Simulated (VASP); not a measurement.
Crystal: Be3CdSe4.

```
Be Cd Se
1.0
     3.79583   -0.01969    0.02043
    -0.01969    3.84817    0.05273
     0.06026    0.15552   10.99820
Be Cd Se
3 1 4
Direct
  0.48751 0.46645 0.26001
  0.50527 0.51378 0.70625
  0.97143 0.02243 0.51443
  0.98553 0.99263 0.98962
  0.51655 0.97906 0.37424
  0.97119 0.51234 0.62534
  0.48298 0.99690 0.84412
  0.01773 0.56908 0.17310
```

The cell was built by a generator and needn't be a form met in nature.

```yaml
Program: VASP 6.6.1
Task: relaxation of cell and atoms
Functional: PBE
Potentials_or_basis: VASP PAW PBE potentials, release 64 (Be, Cd, Se)
Cutoff: 520 eV
k_mesh: 5 × 5 × 2
Occupations: gaussian, width 0.05 eV
Spin: no spin polarisation
```

At the start: pressure 2.7 GPa; volume 20.08 Å³/atom.

Q: Where does the relaxation end?

A: Over 22 steps the energy falls by 192.8 meV/atom and the volume is 20.06 Å³/atom (-0.1 %); space group C2 (No. 5, to 0.05 Å).

Step by step:
```csv
step,energy change (eV),largest force (eV/Å),pressure (GPa),volume (Å³)
1,0.0000,3.5068,2.75,160.61
2,-1.0639,1.2172,-2.38,168.58
3,-1.0683,1.2040,-2.57,169.23
4,-1.3600,0.7626,-0.53,162.34
5,-1.4081,0.5631,1.04,158.41
6,-1.5040,0.2856,0.33,159.80
7,-1.5084,0.2984,0.21,160.14
8,-1.5268,0.1697,-0.18,161.00
9,-1.5286,0.1706,-0.37,161.44
10,-1.5287,0.1680,-0.34,161.37
11,-1.5338,0.1094,0.06,160.30
12,-1.5341,0.0887,0.30,159.80
13,-1.5372,0.0697,0.08,160.31
14,-1.5375,0.0927,-0.06,160.65
15,-1.5403,0.0556,-0.10,160.76
16,-1.5409,0.0619,-0.13,160.82
17,-1.5409,0.0673,-0.12,160.83
18,-1.5415,0.0405,0.13,160.21
19,-1.5416,0.0300,0.11,160.35
20,-1.5419,0.0418,-0.03,160.58
21,-1.5419,0.0392,-0.05,160.55
22,-1.5421,0.0244,0.01,160.45
```

Final structure:
```yaml
crystal:
  lattice:
    - [3.79142, 0.00126, 0.00270]
    - [-0.00066, 3.79026, -0.00001]
    - [0.00779, -0.00031, 11.16556]
  atoms:
    - { symbol: Be, position: [0.49589, 0.50686, 0.27221] }
    - { symbol: Be, position: [0.49089, 0.50654, 0.72453] }
    - { symbol: Be, position: [0.99381, 0.00424, 0.49842] }
    - { symbol: Cd, position: [0.98809, 0.00838, 0.99846] }
    - { symbol: Se, position: [0.49390, 0.00665, 0.38564] }
    - { symbol: Se, position: [0.99097, 0.50456, 0.61103] }
    - { symbol: Se, position: [0.48890, 0.00693, 0.83422] }
    - { symbol: Se, position: [0.99574, 0.50851, 0.16262] }
```

Time and hardware: the PBE cell relaxation behind this (8 atoms in its input) needed 7.3 min of wall time on one MPI rank of Intel Xeon Platinum 8488C (Sapphire Rapids). Command: `mpirun -np 1 vasp_std > vasp.out`. The host was shared with other jobs, which can slow a run.

Refining the calculation:

There is a warning in the output of the VASP run above:

```
You have a (more or less) 'small supercell' and for smaller cells
it is recommended to use the reciprocal-space projection scheme!
The real-space optimization is not efficient for small cells and it
is also less accurate ...
Therefore, set LREAL=.FALSE. in the INCAR file.
```

LREAL = Auto evaluates the projectors on a real-space grid. That approximation is meant to save time in large cells, and LREAL = .FALSE. avoids its error.

So the calculation was run again with this line in the INCAR, all else as before:

```
LREAL = .FALSE.
```

The warning no longer appears.

|  | first run | second run |
| --- | --- | --- |
| relaxed volume per atom (Å³) | 20.06 | 20.08 |
| relaxed length of the first cell vector (Å) | 3.791 | 3.793 |
| relaxed length of the second cell vector (Å) | 3.790 | 3.792 |

Here the values hardly move, which could only be known by checking.

Both runs used VASP 6.6.1, the later one in a build with local bug fixes. The second took 6.4 min on one core of an Intel Xeon 6975P-C, on a shared host.
